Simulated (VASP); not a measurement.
# Mn3Sn: input slips in a magnetic run and what they do, part 2 of 2

Some runs on the magnet Mn3Sn get a fault in the input on purpose. Which of them show, and how? The starting structure is a measured crystal structure from the Crystallography Open Database. The reference starts from antiferromagnetic moments, in one pattern that fits into this cell.

VASP 6.6.1.

Results so far: reference 2.94 μB on Mn; a k mesh far too coarse 2.79 μB on Mn.

## 4. Run with a smearing far too wide

Level of this step: PBEsol, spin-polarised from an antiferromagnetic start; plane waves and PAW (Sn_d, Mn_pv) (VASP).

A slip made on purpose: a smearing far too wide. Against step 2 the input has ISMEAR = -1 and SIGMA = 0.8 (also changed: NELM).

File INCAR:

```
SYSTEM = Mn3Sn
PREC = Accurate
ENCUT = 400
EDIFF = 1E-06
NELM = 60
ISMEAR = -1
SIGMA = 0.8
LREAL = .FALSE.
ALGO = Normal
GGA = PS
NBANDS = 69
ISPIN = 2
MAGMOM = 0 0 4 -4 4 -4 4 -4
LMAXMIX = 4
LORBIT = 11
LWAVE = .FALSE.
LCHARG = .FALSE.
KPAR = 4
```

File POSCAR:

```
Mn3Sn
1.0
    5.6700000000      0.0000000000      0.0000000000
   -2.8350000000      4.9103640395      0.0000000000
    0.0000000000      0.0000000000      4.5300000000
Sn Mn
2 6
Direct
    0.6666666667      0.3333333333      0.7500000000
    0.3333333333      0.6666666667      0.2500000000
    0.6659999999      0.8330000000      0.7500000000
    0.8330000000      0.1670000001      0.2500000000
    0.1670000001      0.3340000001      0.7500000000
    0.3340000001      0.1670000001      0.2500000000
    0.1670000001      0.8330000000      0.7500000000
    0.8330000000      0.6659999999      0.2500000000
```

File KPOINTS:

```
Automatic mesh
0
Gamma
6 6 6
0 0 0
```

Potentials, in the order of the species: Sn_d and Mn_pv (PBE family, release 64).

Command:

```console
$ mpirun -np 4 vasp_std
```

The log of the run:

```text
[banner, memory and clock lines left out]
running    4 mpi-ranks, on    1 nodes
[...]
[... a notice as in an earlier step ...]

 LDA part: xc-table for (Slater+PW92), standard interpolation
 POSCAR, INCAR and KPOINTS ok, starting setup
[...]
entering main loop
       N       E                     dE             d eps       ncg     rms          rms(c)
DAV:   1     0.129306964814E+04    0.12931E+04   -0.48417E+04  7975   0.198E+03
DAV:   2     0.910908467415E+02   -0.12020E+04   -0.11633E+04  7728   0.614E+02
DAV:   3    -0.694428144327E+02   -0.16053E+03   -0.15027E+03  7807   0.211E+02
DAV:   4    -0.794768725212E+02   -0.10034E+02   -0.97273E+01  9094   0.543E+01
[...]
DAV:  17    -0.765419315861E+02   -0.66998E-04   -0.90811E-04  8691   0.199E-01    0.169E-02
DAV:  18    -0.765419409312E+02   -0.93451E-05   -0.72926E-05  7971   0.550E-02    0.556E-03
DAV:  19    -0.765419414947E+02   -0.56354E-06   -0.32422E-06  5247   0.969E-03
|                                                                             |
|               ----> ADVICE to this user running VASP <----                  |
|                                                                             |
|     Your highest band is occupied at some k-points! Unless you are          |
|     performing a calculation for an insulator or semiconductor, without     |
|     unoccupied bands, you have included TOO FEW BANDS!! Please increase     |
|     the parameter NBANDS in file INCAR to ensure that the highest band      |
|     is unoccupied at all k-points. It is always recommended to include      |
|     a few unoccupied bands to accelerate the convergence of                 |
|     molecular-dynamics runs (even for insulators or semiconductors),        |
|     since the presence of unoccupied bands improves wavefunction            |
|     prediction and helps to suppress 'band-crossings'.                      |
|                                                                             |

   1 F= -.76541941E+02 E0= -.63907289E+02  d E =-.252693E+02  mag=    -0.0000
```

Run time: 3.4 min. Hardware: 4 MPI ranks of AMD EPYC 7R43, shared host; peak memory 1.5 GiB.

Parts of OUTCAR (step 4):

```text
  Total      -10.4940382    -10.4940382     -9.0611348      0.0000000     -0.0000000      0.0000000
  in kB     -133.3086319   -133.3086319   -115.1060684      0.0000000     -0.0000000      0.0000000
  external PRESSURE =    -127.2411107 kB  Pullay stress =       0.0000000 kB

 POSITION                                       TOTAL-FORCE (eV/Angst)
 -----------------------------------------------------------------------------------
      2.83500      1.63679      3.39750         0.000000      0.000000     -0.000000
     -0.00000      3.27358      1.13250         0.000000      0.000000      0.000000
      1.41466      4.09033      3.39750         0.496495      0.286651      0.000000
      4.24966      0.82003      1.13250         0.496495     -0.286651      0.000000
      0.00000      1.64006      3.39750         0.000000     -0.573303     -0.000000
      1.42034      0.82003      1.13250        -0.496495     -0.286651     -0.000000
     -1.41466      4.09033      3.39750        -0.496495      0.286651      0.000000
      2.83500      3.27030      1.13250         0.000000      0.573303      0.000000
 -----------------------------------------------------------------------------------
    total drift:                               -0.000001     -0.000000      0.000000

  FREE ENERGIE OF THE ION-ELECTRON SYSTEM (eV)
  ---------------------------------------------------
  free  energy   TOTEN  =       -76.5419414947 eV

  energy  without entropy=      -51.2726359154  energy(sigma->0) =      -63.90728871

 magnetization (x)
# of ion       s       p       d       tot
------------------------------------------
    1        0.000   0.000   0.000   0.000
    2       -0.000  -0.000  -0.000  -0.000
    3        0.000   0.000   0.001   0.001
    4       -0.000  -0.000  -0.001  -0.001
    5        0.000   0.000   0.001   0.001
    6       -0.000  -0.000  -0.001  -0.001
    7        0.000   0.000   0.001   0.001
    8       -0.000  -0.000  -0.001  -0.001
--------------------------------------------------
tot          0.000   0.000   0.000   0.000

[... 2 parts as in an earlier step ...]

[... 1 further part left out ...]
[key lines of the parts left out:]
E-fermi :   8.6970
```

A smearing far too wide: the moments inside the Mn spheres have a mean size of 0.00 μB, and the cell carries 0.00 μB, with no gap.

## 5. Run with a total moment fixed by a leftover tag

A slip made on purpose: a total moment fixed by a leftover tag. Against step 2 the input has NUPDOWN = 2 (also changed: NELM).

Changes to INCAR since step 4:

```diff
@@ -5,4 +5,4 @@
 NELM = 60
-ISMEAR = -1
-SIGMA = 0.8
+ISMEAR = 1
+SIGMA = 0.1
 LREAL = .FALSE.
@@ -18 +18,2 @@
 KPAR = 4
+NUPDOWN = 2
```

POSCAR is that of step 4.

KPOINTS is that of step 4.

Command:

```console
$ mpirun -np 4 vasp_std
```

The log of the run:

```text
[... set-up lines as in an earlier step ...]
 entering main loop
       N       E                     dE             d eps       ncg     rms          rms(c)
DAV:   1     0.129681065846E+04    0.12968E+04   -0.48417E+04  7975   0.198E+03
DAV:   2     0.977699925542E+02   -0.11990E+04   -0.11626E+04  7728   0.613E+02
DAV:   3    -0.605598471394E+02   -0.15833E+03   -0.14850E+03  7807   0.210E+02
DAV:   4    -0.701284132200E+02   -0.95686E+01   -0.93220E+01  9094   0.539E+01
[...]
DAV:  12    -0.642486659467E+02   -0.10509E-03   -0.25259E-04  8793   0.888E-02    0.836E-02
DAV:  13    -0.642486574191E+02    0.85275E-05   -0.49429E-05  8821   0.421E-02    0.219E-02
DAV:  14    -0.642486566630E+02    0.75612E-06   -0.69403E-06  6894   0.147E-02
   1 F= -.64248657E+02 E0= -.64245787E+02  d E =-.860828E-02  mag=    -0.0000
```

Wall time 2.8 min (4 MPI ranks); peak memory 1.5 GiB; 11 min of CPU time.

OUTCAR, selected parts (step 5):

```text
  Total       -9.8588477     -9.8588477     -8.4036283      0.0000000      0.0000000      0.0000000
  in kB     -125.2396337   -125.2396337   -106.7535845      0.0000000      0.0000000      0.0000000
  external PRESSURE =    -119.0776173 kB  Pullay stress =       0.0000000 kB

 POSITION                                       TOTAL-FORCE (eV/Angst)
 -----------------------------------------------------------------------------------
      2.83500      1.63679      3.39750        -0.000000     -0.000000     -0.000000
     -0.00000      3.27358      1.13250        -0.000000     -0.000000     -0.000000
      1.41466      4.09033      3.39750         0.380744      0.219823      0.000000
      4.24966      0.82003      1.13250         0.380744     -0.219823      0.000000
      0.00000      1.64006      3.39750        -0.000000     -0.439645      0.000000
      1.42034      0.82003      1.13250        -0.380744     -0.219823     -0.000000
     -1.41466      4.09033      3.39750        -0.380744      0.219823      0.000000
      2.83500      3.27030      1.13250         0.000000      0.439645     -0.000000
 -----------------------------------------------------------------------------------
    total drift:                               -0.000001     -0.000000      0.000000

  FREE ENERGIE OF THE ION-ELECTRON SYSTEM (eV)
  ---------------------------------------------------
  free  energy   TOTEN  =       -64.2486566630 eV

  energy  without entropy=      -64.2400483866  energy(sigma->0) =      -64.24578724

 magnetization (x)
# of ion       s       p       d       tot
------------------------------------------
    1        0.009  -0.019   0.002  -0.007
    2       -0.009   0.019  -0.002   0.007
    3        0.018   0.022   2.919   2.959
    4       -0.018  -0.022  -2.919  -2.959
    5        0.018   0.022   2.919   2.959
    6       -0.018  -0.022  -2.919  -2.959
    7        0.018   0.022   2.919   2.959
    8       -0.018  -0.022  -2.919  -2.959
--------------------------------------------------
tot          0.000   0.000   0.000   0.000

[... 2 parts as in an earlier step ...]

[... 1 further part left out ...]
[key lines of the parts left out:]
E-fermi :   8.6990
```

A total moment fixed by a leftover tag: the moments inside the Mn spheres have a mean size of 2.96 μB, and the cell carries 0.00 μB.

## 6. Run with a list of starting moments that is one short

A slip made on purpose: a list of starting moments that is one short. Against step 2 the input has MAGMOM = 1 1 1 1 1 1 1 (also changed: NELM).

Changes to INCAR since step 5:

```diff
@@ -12,3 +12,3 @@
 ISPIN = 2
-MAGMOM = 0 0 4 -4 4 -4 4 -4
+MAGMOM = 1 1 1 1 1 1 1
 LMAXMIX = 4
@@ -18,2 +18 @@
 KPAR = 4
-NUPDOWN = 2
```

POSCAR is that of step 5.

KPOINTS is that of step 5.

Command:

```console
$ mpirun -np 4 vasp_std
```

The log of the run:

```text
running    4 mpi-ranks, on    1 nodes
[...]
-----------------------------------------------------------------------------
|                                                                             |
|     EEEEEEE  RRRRRR   RRRRRR   OOOOOOO  RRRRRR      ###     ###     ###     |
|     E        R     R  R     R  O     O  R     R     ###     ###     ###     |
|     E        R     R  R     R  O     O  R     R     ###     ###     ###     |
|     EEEEE    RRRRRR   RRRRRR   O     O  RRRRRR       #       #       #      |
|     E        R   R    R   R    O     O  R   R                               |
|     E        R    R   R    R   O     O  R    R      ###     ###     ###     |
|     EEEEEEE  R     R  R     R  OOOOOOO  R     R     ###     ###     ###     |
|                                                                             |
|     ERROR: You have set 7 value(s) for MAGMOM; however for                  |
|     spin-polarized calculations (ISPIN=2), MAGMOM has to be a list of       |
|     NIONS values. NIONS=8 in your calculation.                              |
|                                                                             |
|       ---->  I REFUSE TO CONTINUE WITH THIS SICK JOB ... BYE!!! <----       |
|                                                                             |
 -----------------------------------------------------------------------------

1
1
1
1
```

Run time: 3.8 s. Hardware: 4 MPI ranks.

VASP stopped with this message: “ERROR: You have set 7 value(s) for MAGMOM; however for spin-polarized calculations (ISPIN=2), MAGMOM has to be a list of NIONS values. NIONS=8 in your calculation”.

## 7. Run with spin polarisation switched off

A slip made on purpose: spin polarisation switched off. Against step 2 the input has no ISPIN and no MAGMOM (also changed: NELM, NBANDS and LMAXMIX).

Changes to INCAR since step 6:

```diff
@@ -10,6 +10,3 @@
 GGA = PS
-NBANDS = 69
-ISPIN = 2
-MAGMOM = 1 1 1 1 1 1 1
-LMAXMIX = 4
+NBANDS = 65
 LORBIT = 11
```

POSCAR is that of step 6.

KPOINTS is that of step 6.

Command:

```console
$ mpirun -np 4 vasp_std
```

The log of the run:

```text
[... set-up lines as in an earlier step ...]
 entering main loop
       N       E                     dE             d eps       ncg     rms          rms(c)
DAV:   1     0.128586340064E+04    0.12859E+04   -0.49509E+04  3761   0.212E+03
DAV:   2     0.915936642843E+02   -0.11943E+04   -0.11702E+04  3640   0.643E+02
DAV:   3    -0.608693758457E+02   -0.15246E+03   -0.14287E+03  3773   0.214E+02
DAV:   4    -0.718622499797E+02   -0.10993E+02   -0.10396E+02  4738   0.566E+01
[...]
DAV:  12    -0.610565051693E+02    0.30750E-04   -0.14524E-04  4810   0.712E-02    0.207E-02
DAV:  13    -0.610564965467E+02    0.86226E-05   -0.26392E-05  4314   0.230E-02    0.406E-03
DAV:  14    -0.610564956135E+02    0.93318E-06   -0.25698E-06  2942   0.111E-02
   1 F= -.61056496E+02 E0= -.61056314E+02  d E =-.544435E-03
```

The job ended after 82 s (4 MPI ranks; peak memory 0.98 GiB).

From OUTCAR (step 7):

```text
  Total      -24.6129662    -24.6129662    -23.3493597      0.0000000      0.0000000      0.0000000
  in kB     -312.6652282   -312.6652282   -296.6132903      0.0000000      0.0000000      0.0000000
  external PRESSURE =    -307.3145823 kB  Pullay stress =       0.0000000 kB

 POSITION                                       TOTAL-FORCE (eV/Angst)
 -----------------------------------------------------------------------------------
      2.83500      1.63679      3.39750         0.000000     -0.000000      0.000000
     -0.00000      3.27358      1.13250         0.000000     -0.000000      0.000000
      1.41466      4.09033      3.39750         0.454540      0.262429      0.000000
      4.24966      0.82003      1.13250         0.454540     -0.262429     -0.000000
      0.00000      1.64006      3.39750         0.000000     -0.524857     -0.000000
      1.42034      0.82003      1.13250        -0.454540     -0.262429     -0.000000
     -1.41466      4.09033      3.39750        -0.454540      0.262429      0.000000
      2.83500      3.27030      1.13250        -0.000000      0.524857      0.000000
 -----------------------------------------------------------------------------------
    total drift:                               -0.000001     -0.000000      0.000000

  FREE ENERGIE OF THE ION-ELECTRON SYSTEM (eV)
  ---------------------------------------------------
  free  energy   TOTEN  =       -61.0564956135 eV

  energy  without entropy=      -61.0559511788  energy(sigma->0) =      -61.05631414

[... 1 part as in an earlier step ...]

[... 2 further parts left out ...]
[key lines of the parts left out:]
E-fermi :   8.4183
```

Without spin polarisation there are no moments by construction; the energy lies +423.9 meV an atom from the reference.

## 8. Comparison

```
                                         run            ended  mean size of the moment on Mn (μB)  cell (μB)  gap on the mesh (eV)  core minutes
                                   reference        converged                                2.94        0.0                  none          7.33
                     a k mesh far too coarse        converged                                2.79        0.0                     -         0.813
                     a smearing far too wide        converged                                 0.0        0.0                  none          13.4
      a total moment fixed by a leftover tag        converged                                2.96        0.0                     -          11.3
a list of starting moments that is one short  stopped by VASP                                   -          -                     -         0.253
              spin polarisation switched off        converged                                 0.0          -                  none          5.47
```

Core minutes are wall time times ranks of the run shown, on a shared host.

## 9. Outcome

```json
{
 "mean size of the moment on Mn, reference": "2.94 μB",
 "mean size of the moment on Mn, a k mesh far too coarse": "2.79 μB",
 "mean size of the moment on Mn, a smearing far too wide": "0.00 μB",
 "mean size of the moment on Mn, a total moment fixed by a leftover tag": "2.96 μB",
 "mean size of the moment on Mn, spin polarisation switched off": "0.00 μB",
 "run with a list of starting moments that is one short": "stopped by VASP"
}
```

In words: VASP stopped by itself in the run with a list of starting moments that is one short. Finished, but with signs in the output that stand out against the reference: a k mesh far too coarse, with the Mn moment changed from 2.94 to 2.79 μB and the energy by +275 meV an atom (signs: a stress of up to 19.5 GPa); a smearing far too wide, with the Mn moment changed from 2.94 to 0.00 μB (signs: a warning that the highest band is occupied, a largest site moment of 0.00 μB against 2.94 μB, a large entropy term in the energy and forces of up to 0.57 eV/Å); a total moment fixed by a leftover tag, with the Mn moment changed from 2.94 to 2.96 μB and the energy by +25 meV an atom (signs: a total moment of 0.00 μB where the tag asks for 2); spin polarisation switched off, with the Mn moment changed from 2.94 to 0.00 μB and the energy by +424 meV an atom (signs: no moments, where the reference has up to 2.94 μB, a stress of up to 31.3 GPa and forces of up to 0.52 eV/Å). Further runs on this material are not shown.

[Lines on the potential files, build, host, timing and source positions are cut from VASP's logs without a mark.]

[Logs are printed without paths, hosts, clocks, repeated set-up lines and the standing remarks that a program may print on its own settings, such as how far it seeks lower states.]

[Hosts, paths, dates, database ids (printed as entryN), source tags and the programs' standing remarks are cut or masked in the printed files.]
